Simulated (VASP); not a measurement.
Runs of VASP 6.6.1 on PmTe. It takes space group Pm-3m (No. 221, cubic). Conventional cell: a = 3.763 Å, b = 3.763 Å, c = 3.763 Å, α = 90.00°, β = 90.00°, γ = 90.00°. Pm (site symmetry m-3m) has 8 Te at 3.26 Å as nearest neighbours. Te (site symmetry m-3m) has 8 Pm at 3.26 Å as nearest neighbours. The cell comes from a database or a generator and needn't be the stable form of this composition.

```tsv
spin	U	fixed moment (μB)	pressure (GPa)	moment (μB)
collinear, random start	Pm f U = 3 eV	-	(b)	4.87
collinear, ferromagnetic start	Pm f U = 3 eV	3	0.4	3.00
collinear, random start	Pm f U = 2 eV	-	(a)	4.87
collinear, zero start	Pm f U = 3 eV	-	-0.5	0.00
collinear, ferromagnetic start	Pm f U = 2 eV	1	1.2	1.00
```

Alike in all rows: task single point; level LDA+U; potentials or basis VASP PAW PBE potentials, recommended, but 4f in the valence; cell as given; k mesh 5 × 5 × 5; cutoff (eV) 520; smearing gaussian 0.05 eV.

Fill in the values left out.

(a) 3.3; (b) 3.9.

Caveats: the magnetic or orbital state may not be the lowest; the PAW data sets were made with another functional, which shifts forces and pressure a little; the total moment is fixed, so each spin has its own Fermi level (some runs); moment held away from its start (some runs).

Timing: 5 timed runs behind this (LDA+U single point; inputs of 2 atoms) took 27 to 46 s of wall time each (median 41 s), on one MPI rank of Intel Xeon Platinum 8375C (Ice Lake). Launch command: `mpirun -np 1 vasp_std > vasp.out`. The hosts were shared with other jobs, which can slow a run.

Refining the calculation:

The output of one of the VASP runs behind these results (PmTe, LDA+U, 5×5×5 mesh) holds a warning:

```
Your highest band is occupied at some k-points! Unless you are
performing a calculation for an insulator or semiconductor, without
unoccupied bands, you have included TOO FEW BANDS!! Please increase
the parameter NBANDS in file INCAR to ensure that the highest band
is unoccupied at all k-points. It is always recommended to include
a few unoccupied bands to accelerate the convergence of
molecular-dynamics runs (even for insulators or semiconductors),
since the presence of unoccupied bands improves wavefunction
prediction and helps to suppress 'band-crossings'.
```

With 15 bands the highest one wasn't always empty. A run without an empty band can't tell whether further states should be occupied, and if they should, its results are off.

The run was repeated with this line in the INCAR, all else as before:

```
NBANDS = 21
```

The warning no longer appears.

|  | first run | second run |
| --- | --- | --- |
| pressure (GPa) | 3.94 | 3.78 |
| size of the cell's net moment (μB) | 4.87 | 4.87 |

Here the values hardly move, which could only be known by checking.

Both runs used VASP 6.6.1, the later one in a build with local bug fixes. The second took 32 s on one core of an Intel Xeon Platinum 8375C, on a shared host.
